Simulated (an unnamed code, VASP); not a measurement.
# Cu: VASP beside the unnamed code, part 2 of 2

Wanted: the spread between two codes on one cell, functional and k mesh. Of the first pair: The structure shown is the start of the unnamed-code relaxation below; VASP solves that cell, so the two are compared at the walk's first step.

VASP 6.6.1 and the unnamed code.

So far. Step 3 (VASP: single point, PBEsol, start cell, pair 1): The run ends at a pressure of -1.89 GPa, with forces up to 0.40 eV/Å.

## Step 5: Further runs

Further runs change the set-up of one program: the unnamed code's method, potentials or start, or VASP's data sets, cutoff or form of LDA. The table gives that difference for each run.

```csv
run,r.m.s. force difference (meV/Å)
as above,16
VASP with the data sets Cu_sv_GW and a cutoff of 610 eV,1.4
```

## Step 6: unnamed code: relaxation, PBEsol

This run makes the geometry at which the two programs are then compared.

The structure compared here is the end of the unnamed-code relaxation.

This is the run of step 2 again, met here at its other cell.

## Step 7: VASP: single point, PBEsol, relaxed cell, pair 2

The same cell, functional, mesh and smearing now go to VASP, with its own data sets.

INCAR

```
SYSTEM = Cu
PREC = Accurate
ENCUT = 520
EDIFF = 1E-06
NELM = 120
ISMEAR = 0
SIGMA = 0.1
LREAL = .FALSE.
ALGO = Normal
GGA = PS
NBANDS = 22
LASPH = .TRUE.
LORBIT = 11
LWAVE = .FALSE.
LCHARG = .FALSE.
ISIF = 2
LDIPOL = .TRUE.
IDIPOL = 3
DIPOL = 0.5 0.5 0.268
LVHAR = .TRUE.
GGA_COMPAT = .FALSE.
NELMDL = -8
KPAR = 2
```

POSCAR

```
Cu
1.0
    1.7198059519      1.7198059519      0.0000000000
   -1.7198059519      1.7198059519      0.0000000000
    0.0000000000      0.0000000000     31.0199683600
Cu
3
Direct
    0.0000000000      0.0000000000      0.2088702242
    0.5000000000      0.5000000000      0.2677307695
    0.0000000000      0.0000000000      0.3265913148
```

KPOINTS

```
Automatic mesh
0
Gamma
16 16 1
0 0 0
```

The projector-augmented-wave data sets are Cu (PBE family, release 64).

Started as:

```sh
$ mpirun -np 2 vasp_std
```

Numbers of over 12 decimals in the logs are rounded to 6 here.

What it wrote:

```text
[banner, memory and clock lines left out]
running    2 mpi-ranks, on    1 nodes
[...]
[... a notice as in an earlier step ...]

 LDA part: xc-table for (Slater+PW92), standard interpolation
 POSCAR, INCAR and KPOINTS ok, starting setup
[...]
entering main loop
       N       E                     dE             d eps       ncg     rms          rms(c)
DAV:   1     0.254532679413E+03    0.25453E+03   -0.12988E+04  1980   0.143E+03
DAV:   2    -0.150539115443E+01   -0.25604E+03   -0.24551E+03  2022   0.326E+02
DAV:   3    -0.139068338755E+02   -0.12401E+02   -0.11921E+02  2364   0.113E+02
DAV:   4    -0.143425048475E+02   -0.43567E+00   -0.43173E+00  2292   0.237E+01
[...]
DAV:  23    -0.115498647992E+02   -0.36457E-05   -0.21768E-07  1314   0.478E-03    0.234E-04
DAV:  24    -0.115498666451E+02   -0.18459E-05   -0.11997E-07  1446   0.751E-03    0.613E-04
DAV:  25    -0.115498673160E+02   -0.67091E-06   -0.47673E-08  1572   0.498E-03
   1 F= -.11549867E+02 E0= -.11546359E+02  d E =-.701697E-02
```

From OUTCAR (step 7):

```text
  Total        0.1518543      0.1518543      0.0962869      0.0000000      0.0000000      0.0000000
  in kB        1.3258898      1.3258898      0.8407124      0.0000000      0.0000000      0.0000000
  external PRESSURE =       1.1641640 kB  Pullay stress =       0.0000000 kB

 POSITION                                       TOTAL-FORCE (eV/Angst)
 -----------------------------------------------------------------------------------
      0.00000      0.00000      6.47915         0.000000      0.000000     -0.033742
      0.00000      1.71981      8.30500        -0.000000     -0.000000      0.000000
      0.00000      0.00000     10.13085         0.000000      0.000000      0.033742
 -----------------------------------------------------------------------------------
    total drift:                                0.000000      0.000000      0.000126

  FREE ENERGIE OF THE ION-ELECTRON SYSTEM (eV)
  ---------------------------------------------------
  free  energy   TOTEN  =       -11.5498673160 eV

  energy  without entropy=      -11.5428503496  energy(sigma->0) =      -11.54635883

[... 1 part as in an earlier step ...]

[... 2 further parts left out ...]
[key lines of the parts left out:]
E-fermi :  -2.4346
```

The run ends at a pressure of 0.12 GPa, with forces up to 0.034 eV/Å.

## Step 8: Comparison

What differs besides the data sets and the points named for the pairs above, as far as they apply: the data sets hold 57 valence electrons in the unnamed code (on its PAW soft_1 files) and 33 in VASP. Total energies have different zeros and are not compared.

The largest component of a force difference here is 36 meV/Å. Where the cell holds vacuum, a pressure given here is an average over it and none of the material.

## Step 9: unnamed code: relaxation, PBEsol

This run makes the geometry at which the two programs are then compared.

The structure compared here is the end of the unnamed-code relaxation.

input.yaml

```yaml
crystal:
  lattice:
    - [1.7198059519, 1.7198059519, 0.0]
    - [-1.7198059519, 1.7198059519, 0.0]
    - [0.0, 0.0, 31.01996836]
  atoms:
    - { symbol: Cu, position: [0.0, 0.0, 0.2088702242] }
    - { symbol: Cu, position: [0.5, 0.5, 0.2677307695] }
    - { symbol: Cu, position: [0.0, 0.0, 0.3265913148] }
  periodic: [true, true, false]
kpoints:
  mp_grid: { grid: [16, 16, 1] }
hamiltonian:
  xc: pbesol
  pseudopotentials: { kind: paw, paw: { folder: soft_1 }, xc_functional: pbe }
scf:
  occupations: { method: methfessel_paxton, width: 0.2 }
output:
  forces: true
  stress: true
  eigenvalues: true
  write_density: true
  write_potential: true
  elf: true
  volumetric_format: npy
relax:
  adjacent_minimum: "off"
  f_tol: 0.001
  max_steps: 60
  cell: { stress_2d_tol: 0.002 }
```

Started as:

```sh
$ dft run input.yaml --threads 4 --pin off --max-ram 16384MiB --backend cpu --events-out ev --progress --plain --runs-dir out
```

What it wrote:

```text
[...]
Crystal: 3 atoms, lattice volume = 183.498 Å³
Basis set: ecut = 420 eV, 3503 PW (Γ), exchange–correlation on 36×36×432 points (8 copies of the dense FFT grid, shifted against one another)
Bands: 35, of which v1, the nominal top of the filled ones, is band 29 counted from 1 (28 counted from 0)
Symmetry: 16 space group operations
[...]
k-points: 45 of 256
[...]
° read free of the cell's end (the report's vacuum.weakly_bound_levels)
--- Relaxed structure (3 steps of the walk, 3 accepted, 1 SCFs on fresh bases) ---
[...]
cell:  # Å, volume = 183.5938 Å³
    - [1.720257, 1.720257, 0.0]
    - [-1.720257, 1.720257, 0.0]
    - [0.0, 0.0, 31.01996836]
  atoms:
    - { symbol: Cu, position: [0, 0, 0.208929] }
    - { symbol: Cu, position: [0.5, 0.5, 0.2677307695] }
    - { symbol: Cu, position: [0, 0, 0.326532] }
[key lines of the parts left out:]
SCF converged after 10 iterations
Free energy (F): -19764.931291 eV
Fermi energy:    -4.847509 eV
P = ½ c Tr σ = 0.0013 N/m
```

It took 34 s on 4 threads of Arm Neoverse V1, shared host; peak memory 0.62 GiB.

## Step 10: VASP: single point, PBEsol, relaxed cell, pair 3

The same cell, functional, mesh and smearing now go to VASP, with its own data sets.

INCAR: that of step 7 with these lines changed.

```diff
@@ -5,4 +5,4 @@
 NELM = 120
-ISMEAR = 0
-SIGMA = 0.1
+ISMEAR = 1
+SIGMA = 0.2
 LREAL = .FALSE.
```

POSCAR

```
Cu
1.0
    1.7202571552      1.7202571552      0.0000000000
   -1.7202571552      1.7202571552      0.0000000000
    0.0000000000      0.0000000000     31.0199683600
Cu
3
Direct
    0.0000000000      0.0000000000      0.2089293656
    0.5000000000      0.5000000000      0.2677307695
    0.0000000000      0.0000000000      0.3265321734
```

KPOINTS is that of step 7.

Started as:

```sh
$ mpirun -np 2 vasp_std
```

What it wrote:

```text
[... set-up lines as in an earlier step ...]
 entering main loop
       N       E                     dE             d eps       ncg     rms          rms(c)
DAV:   1     0.253959083956E+03    0.25396E+03   -0.12977E+04  1980   0.143E+03
DAV:   2    -0.228528182122E+01   -0.25624E+03   -0.24540E+03  2016   0.324E+02
DAV:   3    -0.139005869337E+02   -0.11615E+02   -0.11153E+02  2382   0.110E+02
DAV:   4    -0.143389587196E+02   -0.43837E+00   -0.43062E+00  2250   0.233E+01
[...]
DAV:  23    -0.115478659461E+02   -0.10090E-05   -0.69833E-08  1476   0.209E-03    0.145E-04
DAV:  24    -0.115478679295E+02   -0.19833E-05   -0.72868E-08  1356   0.280E-03    0.140E-04
DAV:  25    -0.115478685442E+02   -0.61476E-06   -0.16218E-08  1530   0.292E-03
   1 F= -.11547869E+02 E0= -.11546593E+02  d E =-.382695E-02
```

OUTCAR, selected parts (step 10):

```text
  Total        0.1551457      0.1551457      0.1057814      0.0000000      0.0000000      0.0000000
  in kB        1.3539178      1.3539178      0.9231278      0.0000000      0.0000000      0.0000000
  external PRESSURE =       1.2103211 kB  Pullay stress =       0.0000000 kB

 POSITION                                       TOTAL-FORCE (eV/Angst)
 -----------------------------------------------------------------------------------
      0.00000      0.00000      6.48098        -0.000000      0.000000     -0.036181
      0.00000      1.72026      8.30500         0.000000     -0.000000     -0.000000
      0.00000      0.00000     10.12902        -0.000000      0.000000      0.036181
 -----------------------------------------------------------------------------------
    total drift:                                0.000000      0.000000      0.000119

  FREE ENERGIE OF THE ION-ELECTRON SYSTEM (eV)
  ---------------------------------------------------
  free  energy   TOTEN  =       -11.5478685442 eV

  energy  without entropy=      -11.5440415922  energy(sigma->0) =      -11.54659289

[... 1 part as in an earlier step ...]

[... 2 further parts left out ...]
[key lines of the parts left out:]
E-fermi :  -2.4299
```

The run ends at a pressure of 0.12 GPa, with forces up to 0.036 eV/Å.

## Step 11: Side by side

What differs besides the data sets and the points named for the pairs above, as far as they apply: the data sets hold 57 valence electrons in the unnamed code (on its PAW soft_1 files) and 33 in VASP. Total energies have different zeros and are not compared.

The largest component of a force difference here is 36 meV/Å. Where the cell holds vacuum, a pressure given here is an average over it and none of the material.

## Step 12: Results

```json
{
 "r.m.s. force difference (single point, PBEsol, start cell, pair 1)": "16 meV/Å",
 "r.m.s. force difference (single point, PBEsol, relaxed cell, pair 2)": "17 meV/Å",
 "r.m.s. force difference (single point, PBEsol, relaxed cell, pair 3)": "17 meV/Å"
}
```

The r.m.s. force difference is 17 meV/Å (single point, PBEsol, relaxed cell, pair 3), beyond the 12 meV/Å picked in this series as the mark of a large difference. The data sets hold unlike numbers of valence electrons (57 in the unnamed code and 33 in VASP), so part of the differences may come from the potentials. Single point, PBEsol, start cell, pair 1, VASP with the data sets Cu_sv_GW and a cutoff of 610 eV: r.m.s. force difference goes from 16 to 1.4 meV/Å. What causes the difference of the single point, PBEsol, relaxed cell, pair 2 pair stays open here. What causes the difference of the single point, PBEsol, relaxed cell, pair 3 pair stays open here. How closely two codes agree says nothing of how well the functional describes the real material.

[Lines on the potential files, build, host, timing and source positions are cut from VASP's logs without a mark.]

[Logs are printed without paths, hosts, clocks, repeated set-up lines and the standing remarks that a program may print on its own settings, such as how far it seeks lower states.]

[Hosts, paths, dates, database ids (printed as entryN), source tags and the programs' standing remarks are cut or masked in the printed files.]
